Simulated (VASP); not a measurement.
Input of a VASP 6.6.1 run:

Contents of INCAR:

```
SYSTEM = SrCl2
ALGO     = Normal         ! electronic algorithm
DIPOL    = 0.5 0.5 0.500
EDIFF    = 1E-6           ! SCF threshold, eV
EDIFFG   = -0.005         ! ionic threshold
ENCUT    = 600            ! plane-wave cutoff, eV
GGA      = PE             ! functional
IBRION   = 2              ! ionic algorithm
IDIPOL   = 3            
ISIF     = 3              ! what is computed and relaxed
ISMEAR   = -1             ! smearing method
LASPH    = .True.         ! aspherical terms in the spheres
LCHARG   = .False.        ! write CHGCAR
LDIPOL   = .True.       
LREAL    = .False.        ! projectors in reciprocal space
LWAVE    = .False.        ! write WAVECAR
NELM     = 100            ! most SCF steps
NSW      = 80             ! ionic steps
PREC     = Accurate       ! precision mode
SIGMA    = 0.02           ! smearing width, eV
```

Contents of KPOINTS:

```
k-points
0
Gamma
  12 12 1
  0 0 0
```

The input POSCAR:

```
SrCl2
1.0
    3.7656477900      0.0000000000      0.0000000000
   -1.8828238950      3.2611466478      0.0000000000
    0.0000000000      0.0000000000     18.0000000000
Sr Cl
1 2
Direct
    0.3333333333      0.6666666667      0.5000000000
    0.6666666667      0.3333333333      0.6021304300
    0.6666666667      0.3333333333      0.3978695700
```

Potentials or basis: VASP PAW PBE potentials, release 64 (Sr_sv, Cl).

Run with:

```console
$ cat potpaw_PBE.64/Sr_sv/POTCAR potpaw_PBE.64/Cl/POTCAR > POTCAR
$ mpirun -np 1 vasp_std > vasp.out
```

Estimate the relaxed cell.

a = 4.221 Å, b = 4.221 Å, c = 16.750 Å, α = 90.00°, β = 90.00°, γ = 120.00°.

Estimate the space group after relaxing (to 0.1 Å).

P-6m2 (No. 187).

Predict the band gap on the k mesh.

4.97 eV (least direct gap 5.00 eV).

Final structure:
```xyz
3
Lattice="4.2214 0.0000 0.0000 -2.1107 3.6559 0.0000 0.0000 0.0000 16.7503" Properties=species:S:1:pos:R:3 pbc="T T T"
Sr    0.0000    2.4372    8.3752
Cl    2.1107    1.2186   10.0307
Cl    2.1107    1.2186    6.7196
```

Caveat: the relaxation moved the vacuum too, so the length across it says nothing of the material.

The PBE cell relaxation behind this (3 atoms in its input) took 5.9 min (wall time) on one MPI rank of AMD EPYC 9R45 (Zen 5). The host was shared, so the time is rough.

A second look at the settings:

There is a fault in the input of the VASP run above. ISIF = 3 relaxes the whole cell, including the vector across the vacuum. That length has no physical value to relax to, so the relaxed volume means nothing, and if the vacuum shrinks the periodic images begin to interact. Only the in-plane vectors should relax.

So the calculation was run again with this line in the INCAR, all else as before:

```
LATTICE_CONSTRAINTS = .TRUE. .TRUE. .FALSE.
```

|  | first run | second run |
| --- | --- | --- |
| length of the vector across the vacuum (Å) | 16.750 | 18.000 |
| relaxed length of the first cell vector (Å) | 4.221 | 4.221 |
| relaxed length of the second cell vector (Å) | 4.221 | 4.221 |
| gap on the k mesh (eV) | 4.97 | 4.98 |

The first run's third vector and volume are artefacts of the relaxation. The in-plane vectors agree to 0.002 Å, so those stand.

Both runs used VASP 6.6.1, the later one in a build with local bug fixes that don't change this comparison. The second took 9.3 min on one core of an Intel Xeon 6975P-C, on a shared host.
